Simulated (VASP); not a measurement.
Input of a VASP 6.6.1 run:

INCAR

```
PREC = Accurate ; ENCUT = 520
EDIFF = 1E-8 ; ISMEAR = -1
SIGMA = 0.15 ; LREAL = False
LASPH = True ; NELM = 80
ALGO = Normal ; ISIF = 2
LWAVE = False ; LCHARG = True
GGA = PE ; IBRION = 8
NSW = 1
```

The input KPOINTS:

```
regular mesh
0
Gamma
  16 16 16
```

The input POSCAR:

```
TaN
1.0
    0.0000000000      2.2092034514      2.2092034514
    2.2092034514      0.0000000000      2.2092034514
    2.2092034514      2.2092034514      0.0000000000
Ta N
1 1
Direct
    0.5000000000      0.5000000000      0.5000000000
    0.0000000000      0.0000000000      0.0000000000
```

Potentials or basis: VASP PAW PBE potentials, release 64 (Ta_pv, N).

Launch:

```console
$ cat potpaw_PBE.64/Ta_pv/POTCAR potpaw_PBE.64/N/POTCAR > POTCAR
$ mpirun -np 1 vasp_std > vasp.out
```

Task: Estimate the highest phonon frequency at Γ, LO-TO splitting left out.

Result: 383 cm⁻¹.

Phonon frequencies in cm⁻¹ (negative: imaginary):
| q point | frequencies |
| --- | --- |
| (0.000, 0.000, 0.000) | 0 0 0 383 383 383 |

Timing: the PBE phonon run behind this took 1.9 min of wall time on one MPI rank of Intel Xeon 6975P-C (Granite Rapids). The host was shared with other jobs, which can slow a run.

Checking the settings:

There is a warning in the output of the VASP run above:

```
Your highest band is occupied at some k-points! Unless you are
performing a calculation for an insulator or semiconductor, without
unoccupied bands, you have included TOO FEW BANDS!! Please increase
the parameter NBANDS in file INCAR to ensure that the highest band
is unoccupied at all k-points. It is always recommended to include
a few unoccupied bands to accelerate the convergence of
molecular-dynamics runs (even for insulators or semiconductors),
since the presence of unoccupied bands improves wavefunction
prediction and helps to suppress 'band-crossings'.
```

With 12 bands the highest one wasn't always empty. A run without an empty band can't tell whether further states should be occupied, and if they should, its results are off.

So the calculation was run again with this line in the INCAR, all else as before:

```
NBANDS = 18
```

The warning no longer appears.

|  | first run | second run |
| --- | --- | --- |
| highest mode of the calculated cell (cm⁻¹) | 383 | 383 |

Here the values hardly move, which could only be known by checking.

Both runs used VASP 6.6.1, the later one in a build with local bug fixes. The second took 243 s on one core of an Intel Xeon Platinum 8375C, on a shared host.
